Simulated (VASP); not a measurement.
# Fe (P6_3/mmc) in VASP: relaxation of cell and atoms with PBE

Aim: the relaxation of cell and atoms of Fe with PBE.

Program: VASP 6.6.1. These are calculated values, not measurements. Logs are shortened: lines on timing, memory, paths and dates and some standing lists are left out, and cuts for length are marked.

**1. The cell of the first run**

Symmetry: P6_3/mmc, No. 194, hexagonal system. The conventional cell has a = 2.554 Å, b = 2.554 Å, c = 8.341 Å, α = 90.00°, β = 90.00°, γ = 120.00°. Fe (site symmetry -3m) has 12 Fe at 2.55 Å within 3.4 Å. Within 3.4 Å of Fe (site symmetry -6m2) lie 12 Fe at 2.55 Å.

This isn't the form of Fe at room conditions, which is bcc.

**2. Relaxation of cell and atoms, PBE**

File INCAR:

```
SYSTEM = Fe
PREC = Accurate
ENCUT = 600
EDIFF = 1E-7
ISMEAR = -1
SIGMA = 0.1
LREAL = .False.
LASPH = .True.
NELM = 80
ALGO = Normal
ISIF = 3
LWAVE = .False.
LCHARG = .False.
GGA = PE
IBRION = 2
NSW = 80
EDIFFG = -0.01
```

File KPOINTS:

```
Automatic mesh
0
Gamma
  14 14 4
  0 0 0
```

File POSCAR:

```
Fe
1.0
    2.5537576109      0.0000000000      0.0000000000
   -1.2768788055      2.2116189662      0.0000000000
    0.0000000000      0.0000000000      8.3405723573
Fe
4
Direct
    0.0000000000      0.0000000000      0.0000000000
    0.0000000000      0.0000000000      0.5000000000
    0.3333333333      0.6666666667      0.2500000000
    0.6666666667      0.3333333333      0.7500000000
```

Potentials or basis: VASP PAW PBE potentials, release 64 (Fe).

Command:

```sh
cat potpaw_PBE.64/Fe/POTCAR > POTCAR
mpirun -np 1 vasp_std > vasp.out
```

OUTCAR:

```text
SYSTEM = Fe
   PREC = Accurate
   ENCUT = 600
   EDIFF = 1E-7
   ISMEAR = -1
   LREAL = .False.
   LASPH = .True.
   NELM = 80
   ISIF = 3
   GGA = PE
   IBRION = 2
   NSW = 80
   EDIFFG = -0.01

 ion  position               nearest neighbor table
   1  0.000  0.000  0.000-   3 2.55   4 2.55   4 2.55   3 2.55   4 2.55   3 2.55
   2  0.000  0.000  0.500-   3 2.55   4 2.55   4 2.55   3 2.55   4 2.55   3 2.55
   3  0.333  0.667  0.250-   1 2.55   2 2.55   1 2.55   2 2.55   1 2.55   2 2.55
   4  0.667  0.333  0.750-   1 2.55   2 2.55   1 2.55   2 2.55   1 2.55   2 2.55

  LATTYP: Found a hexagonal cell.
 ALAT       =     2.5537576109
 C/A-ratio  =     3.2660000000

  Lattice vectors:

 A1 = (   2.5537576109,   0.0000000000,   0.0000000000)
 A2 = (  -1.2768788055,   2.2116189662,   0.0000000000)
 A3 = (   0.0000000000,   0.0000000000,   8.3405723573)

Analysis of symmetry for initial positions (statically):
=====================================================================
 Subroutine PRICEL returns:
 Original cell was already a primitive cell.

 Routine SETGRP: Setting up the symmetry group for a
 hexagonal supercell.

 Subroutine GETGRP returns: Found 24 space group operations
 (whereof 12 operations were pure point group operations)
 out of a pool of 24 trial point group operations.

The static configuration has the point symmetry D_3d.
 The point group associated with its full space group is D_6h.

Analysis of symmetry for dynamics (positions and initial velocities):
=====================================================================
 Subroutine PRICEL returns:
 Original cell was already a primitive cell.

 Routine SETGRP: Setting up the symmetry group for a
 hexagonal supercell.

 Subroutine GETGRP returns: Found 24 space group operations
 (whereof 12 operations were pure point group operations)
 out of a pool of 24 trial point group operations.

The dynamic configuration has the point symmetry D_3d.
 The point group associated with its full space group is D_6h.

 Subroutine INISYM returns: Found 24 space group operations
 (whereof 12 operations are pure point group operations),
 and found     1 'primitive' translations

----------------------------------------------------------------------------------------

                                     Primitive cell

  volume of cell :      47.1070

  direct lattice vectors                    reciprocal lattice vectors
     2.553757611  0.000000000  0.000000000     0.391579841  0.226078727  0.000000000
    -1.276878805  2.211618966  0.000000000     0.000000000  0.452157454  0.000000000
     0.000000000  0.000000000  8.340572357     0.000000000  0.000000000  0.119895849

  length of vectors
     2.553757611  2.553757611  8.340572357     0.452157454  0.452157454  0.119895849

  position of ions in fractional coordinates (direct lattice)
     0.000000000  0.000000000  0.000000000
     0.000000000  0.000000000  0.500000000
     0.333333333  0.666666667  0.250000000
     0.666666667  0.333333333  0.750000000

  ion indices of the primitive-cell ions
   primitive index   ion index
                 1           1
                 2           2
                 3           3
                 4           4

----------------------------------------------------------------------------------------

 KPOINTS: Automatic mesh

Automatic generation of k-mesh.
 Grid dimensions read from file:
 generate k-points for:   14   14    4

 Generating k-lattice:

  Cartesian coordinates                     Fractional coordinates (reciprocal lattice)
     0.027969989  0.016148480  0.000000000     0.071428571  0.000000000  0.000000000
     0.000000000  0.032296961  0.000000000     0.000000000  0.071428571  0.000000000
     0.000000000  0.000000000  0.029973962     0.000000000  0.000000000  0.250000000

  Length of vectors
     0.032296961  0.032296961  0.029973962

  Shift w.r.t. Gamma in fractional coordinates (k-lattice)
     0.000000000  0.000000000  0.000000000

 Subroutine IBZKPT returns following result:
 ===========================================

 Found     72 irreducible k-points:

 Following reciprocal coordinates:
            Coordinates               Weight
  0.000000  0.000000  0.000000      1.000000
  0.071429  0.000000  0.000000      6.000000
  0.142857 -0.000000  0.000000      6.000000
  0.214286  0.000000  0.000000      6.000000
  0.285714  0.000000  0.000000      6.000000
  0.357143  0.000000  0.000000      6.000000
[... 16 lines left out ...]
  0.285714  0.285714  0.000000      6.000000
  0.357143  0.285714  0.000000      6.000000
 [... further k-points ...]
   k-points           NKPTS =     72   k-points in BZ     NKDIM =     72   number of bands    NBANDS=     20
   number of dos      NEDOS =    301   number of ions     NIONS =      4
   total plane-waves  NPLWV =  28000
   dimension x,y,z NGX =    20 NGY =   20 NGZ =   70
   dimension x,y,z NGXF=    40 NGYF=   40 NGZF=  140
   ions per type =               4
   NGX,Y,Z   is equivalent  to a cutoff of  13.02, 13.02, 13.95 a.u.
   NGXF,Y,Z  is equivalent  to a cutoff of  26.04, 26.04, 27.91 a.u.
 SYSTEM =  Fe
   PREC   = accura    normal or accurate (medium, high low for compatibility)
   ISTART =      0    job   : 0-new  1-cont  2-samecut
   ICHARG =      2    charge: 1-file 2-atom 10-const
   ISPIN  =      1    spin polarized calculation?
   LNONCOLLINEAR =      F non collinear calculations
   LSORBIT =      F    spin-orbit coupling
   LASPH  =      T    aspherical Exc in radial PAW
   ENCUT  =  600.0 eV  44.10 Ry    6.64 a.u.   5.10  5.10 16.66*2*pi/ulx,y,z
   NELM   =     80;   NELMIN=  2; NELMDL= -5     # of ELM steps
   EDIFF  = 0.1E-06   stopping-criterion for ELM
   LREAL  =      F    real-space projection
   EDIFFG = -.1E-01   stopping-criterion for IOM
   NSW    =     80    number of steps for IOM
   IBRION =      2    ionic relax: 0-MD 1-quasi-New 2-CG
   NFREE  =      1    steps in history (QN), initial steepest desc. (CG)
   ISIF   =      3    stress and relaxation
   ISYM   =      2    0-nonsym 1-usesym 2-fastsym
   POTIM  = 0.5000    time-step for ionic-motion
   TEBEG  =    0.0;   TEEND  =   0.0 temperature during run
   PSTRESS=    0.0 pullay stress
   NELECT =      32.0000    total number of electrons
   NUPDOWN=      -1.0000    fix difference up-down
   EMIN   =  10.00;   EMAX   =-10.00  energy-range for DOS
   EFERMI =   0.00;   METHOD = LEGACY
   ISMEAR =    -1;   SIGMA  =   0.10  broadening in eV -4-tet -1-fermi 0-gaus
   EFERMI_NEDOS =   21; number of points for ismear=-14 and -15
   IALGO  =     38    algorithm
   IMIX   =      4    mixing-type and parameters
     AMIX     =   0.40;   BMIX     =  1.00
     AMIX_MAG =   1.60;   BMIX_MAG =  1.00
  volume/ion in A,a.u.               =      11.78        79.47
  Fermi-wavevector in a.u.,A,eV,Ry     =   1.439117  2.719537 28.178465  2.071059
  Thomas-Fermi vector in A             =   2.558009
   LORBIT       =      0    0 simple, 1 ext, 2 COOP (PROOUT), +10 PAW based schemes
   GGA     = PE    functional components
   LHFCALC =     F    Hartree Fock is set to
   AEXX    =    0.0000 exact exchange contribution
   IVDW    =     0    specifies the selected vdW correction
   LEPSILON=     F    determine dielectric tensor
   LRPA    =     F    only Hartree local field effects (RPA)
 conjugate gradient relaxation of ions
 non-spin polarized calculation
  energy-cutoff  :      600.00
  volume of cell :       47.11
 maximum number of plane-waves:      1586
   NGX = 11   NGY = 11   NGZ = 33

--------------------------------------- Ionic step        1  -------------------------------------------

 number of electron      32.0000001 magnetization

 Free energy of the ion-electron system (eV)
  ---------------------------------------------------
  ext. energy  EPLUGINS =         0.00000000
  ---------------------------------------------------
  free energy    TOTEN  =       -31.86983056 eV

  energy without entropy =      -31.59969911  energy(sigma->0) =      -31.73476484

------------------------ aborting loop because EDIFF is reached ----------------------------------------

  FORCE on cell =-STRESS in cart. coord.  units (eV):
  Direction    XX          YY          ZZ          XY          YZ          ZX
  --------------------------------------------------------------------------------------
  -------------------------------------------------------------------------------------
  Total       -7.9525916     -7.9525916     -9.2770181      0.0000000      0.0000000      0.0000000
  in kB     -270.4789247   -270.4789247   -315.5245486      0.0000000      0.0000000      0.0000000
  external PRESSURE =    -285.4941327 kB  Pullay stress =       0.0000000 kB
[... 289 lines left out ...]
  energy  without entropy=      -32.2810470156  energy(sigma->0) =      -32.39336663

--------------------------------------- Ionic step        9  -------------------------------------------

 number of electron      32.0000001 magnetization

 Free energy of the ion-electron system (eV)
  ---------------------------------------------------
  ext. energy  EPLUGINS =         0.00000000
  ---------------------------------------------------
  free energy    TOTEN  =       -32.50582672 eV

  energy without entropy =      -32.28176018  energy(sigma->0) =      -32.39379345

 E-fermi :   6.8411     XC(G=0): -13.7654

 val. band max:        6.8394668397   @ k =   0.5000  -0.0000   0.2500
 cond. band min:       6.8506878426   @ k =   0.1429   0.0714   0.2500
 fundamental gap:      0.0112210029
 Fermi energy:         6.8411288102

 k-point     1 :       0.0000    0.0000    0.0000
  band No.  band energies     occupation
      1      -2.0328      2.00000
      2       0.3432      2.00000
      3       0.3502      2.00000
      4       1.9652      2.00000
      5       4.7208      2.00000
      6       4.7263      2.00000
[... 12 lines left out ...]
     19       6.8249      1.08078
[... 513 lines left out ...]
      4       3.3828      2.00000
      5       3.5410      2.00000
      6       3.6216      2.00000
[... 12 lines left out ...]
     19       7.6397      0.00068
     20       7.6435      0.00065

 [... further k-points ...]

------------------------ aborting loop because EDIFF is reached ----------------------------------------

  FORCE on cell =-STRESS in cart. coord.  units (eV):
  Direction    XX          YY          ZZ          XY          YZ          ZX
  --------------------------------------------------------------------------------------
  -------------------------------------------------------------------------------------
  Total        0.0079709      0.0079709      0.0047853     -0.0000000     -0.0000000      0.0000000
  in kB        0.3119248      0.3119248      0.1872655     -0.0000000     -0.0000000      0.0000000
  external PRESSURE =       0.2703717 kB  Pullay stress =       0.0000000 kB
[... 19 lines left out ...]
  FREE ENERGIE OF THE ION-ELECTRON SYSTEM (eV)
  ---------------------------------------------------
  free  energy   TOTEN  =       -32.5058267201 eV

  energy  without entropy=      -32.2817601844  energy(sigma->0) =      -32.39379345

 reached required accuracy - stopping structural energy minimisation
```

Run time: 12 min. Hardware: 1 thread of AMD EPYC 7R43 (Zen 3), shared host; peak memory 0.18 GiB.

Results:

```
Free energy                           : -32.5058 eV
Relaxed volume                        : 10.24 Å³/atom
Relaxed cell                          : a = 2.449 Å, b = 2.449 Å, c = 7.882 Å, α = 90.00°, β = 90.00°, γ = 120.00°
Space group after relaxing (to 0.1 Å) : P6_3/mmc (No. 194)
Energy gained by relaxing             : 159.0 meV/atom
Ionic steps                           : 9
Pressure after relaxing               : 0.0 GPa
```

Step by step:
| step | energy change (eV) | largest force (eV/Å) | pressure (GPa) | volume (Å³) |
| --- | --- | --- | --- | --- |
| 1 | 0.0000 | 0.0000 | -28.55 | 47.11 |
| 2 | 0.7456 | 0.0000 | 77.62 | 34.20 |
| 3 | -0.6327 | 0.0000 | -1.64 | 41.18 |
| 4 | -0.6341 | 0.0000 | -0.32 | 40.99 |
| 5 | -0.6341 | 0.0000 | 0.50 | 40.87 |
| 6 | -0.6358 | 0.0000 | 0.44 | 40.88 |
| 7 | -0.6359 | 0.0000 | 0.43 | 40.88 |
| 8 | -0.6359 | 0.0000 | -0.55 | 41.02 |
| 9 | -0.6360 | 0.0000 | 0.03 | 40.94 |

Final structure:
```
Fe
1.0
     2.44898    0.00000    0.00000
    -1.22449    2.12088    0.00000
     0.00000    0.00000    7.88249
Fe
4
Direct
  0.00000 0.00000 0.00000
  0.00000 0.00000 0.50000
  0.33333 0.66667 0.25000
  0.66667 0.33333 0.75000
```

Caveat: the highest band isn't always empty, so the run may have too few bands; the run has no spin polarisation.

A second look at the settings:

There is a warning in the output of the VASP run above:

```
Your highest band is occupied at some k-points! Unless you are
performing a calculation for an insulator or semiconductor, without
unoccupied bands, you have included TOO FEW BANDS!! Please increase
the parameter NBANDS in file INCAR to ensure that the highest band
is unoccupied at all k-points. It is always recommended to include
a few unoccupied bands to accelerate the convergence of
molecular-dynamics runs (even for insulators or semiconductors),
since the presence of unoccupied bands improves wavefunction
prediction and helps to suppress 'band-crossings'.
```

With 20 bands the highest one wasn't always empty. A run without an empty band can't tell whether further states should be occupied, and if they should, its results are off.

The run was repeated with this line in the INCAR, all else as before:

```
NBANDS = 28
```

The warning no longer appears.

|  | first run | second run |
| --- | --- | --- |
| energy per atom, σ → 0 (eV) | -8.0984 | -8.0982 |
| relaxed volume per atom (Å³) | 10.24 | 10.24 |
| relaxed length of the first cell vector (Å) | 2.449 | 2.449 |
| relaxed length of the third cell vector (Å) | 7.882 | 7.882 |

Here the values hardly move, which could only be known by checking.

Both runs used VASP 6.6.1, the later one in a build with local bug fixes. The second took 8.7 min on one core of an Intel Xeon Platinum 8375C, on a shared host.
